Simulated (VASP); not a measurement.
Mg:

```
CELL_PARAMETERS angstrom
3.20930 0.00000 0.00000
-1.60465 2.77934 0.00000
0.00000 0.00000 5.21030
ATOMIC_POSITIONS crystal
Mg 0.33333 0.66667 0.25000
Mg 0.66667 0.33333 0.75000
```

* Program: VASP 6.6.1
* Task: relaxation of cell and atoms
* Functional: LDA
* Potentials or basis: VASP PAW LDA potentials, release 64 (Mg_sv)
* Cutoff: 600 eV
* k mesh: 15 × 15 × 8
* Occupations: gaussian, width 0.1 eV
* Spin: no spin polarisation

At the start: pressure -2.8 GPa; volume 23.24 Å³/atom.

Task: How do energy, volume and symmetry change on relaxing?

Result: Over 8 steps the energy falls by 18.5 meV/atom and the volume is 21.33 Å³/atom (-8.2 %); space group P6_3/mmc (No. 194, to 0.1 Å) before and after.

The path:
| step | energy change (eV) | largest force (eV/Å) | pressure (GPa) | volume (Å³) |
| --- | --- | --- | --- | --- |
| 1 | 0.0000 | 0.0000 | -2.81 | 46.47 |
| 2 | -0.0331 | 0.0000 | -0.96 | 43.78 |
| 3 | -0.0368 | 0.0000 | -0.03 | 42.69 |
| 4 | -0.0368 | 0.0000 | 0.05 | 42.61 |
| 5 | -0.0370 | 0.0000 | 0.07 | 42.62 |
| 6 | -0.0370 | 0.0000 | 0.08 | 42.63 |
| 7 | -0.0370 | 0.0000 | -0.07 | 42.72 |
| 8 | -0.0371 | 0.0000 | 0.00 | 42.67 |

Final structure:
```cif
data_structure
_symmetry_space_group_name_H-M 'P 1'
_symmetry_Int_Tables_number 1
_cell_length_a 3.1343
_cell_length_b 3.1343
_cell_length_c 5.0150
_cell_angle_alpha 90.000
_cell_angle_beta 90.000
_cell_angle_gamma 120.000
_cell_volume 42.67
loop_
_atom_site_label
_atom_site_type_symbol
_atom_site_fract_x
_atom_site_fract_y
_atom_site_fract_z
_atom_site_occupancy
Mg1 Mg 0.33333 0.66667 0.25000 1
Mg2 Mg 0.66667 0.33333 0.75000 1
```

Caveat: the cutoff is under 1.25 times the usual one of these potentials, so pressure, stress and relaxed cells hold a basis-set (Pulay) error.

A second look at the settings:

There is a fault in the input of the VASP run above. ENCUT = 600 eV leaves little margin over the default cutoff (ENMAX) of the Mg_sv potential. An incomplete basis shows most in the stress, where it acts as a false pressure (Pulay stress), and so also in a relaxed cell. The usual choice for stresses is about 1.3 times the largest ENMAX.

So the calculation was run again with this line in the INCAR, and nothing else changed:

```
ENCUT = 650
```

|  | first run | second run |
| --- | --- | --- |
| relaxed volume per atom (Å³) | 21.33 | 21.23 |
| relaxed length of the first cell vector (Å) | 3.134 | 3.128 |
| relaxed length of the third cell vector (Å) | 5.015 | 5.009 |

With the change the relaxed volume per atom shrinks by 0.10 Å³ (0.5 %). As far as this setting goes, the second run's values are the better ones. But the second run ends far from its input cell, whose plane waves it kept, so it should be relaxed again from there. The other settings and the input cell are as before, and weren't tested.

Both runs used VASP 6.6.1, the later one in a build with local bug fixes that don't change this comparison. The second took 164 s on one core of an Intel Xeon 6975P-C, on a shared host.

The calculation was launched with:

```sh
cat potpaw_LDA.64/Mg_sv/POTCAR > POTCAR
mpirun -np 1 vasp_std > vasp.out
```
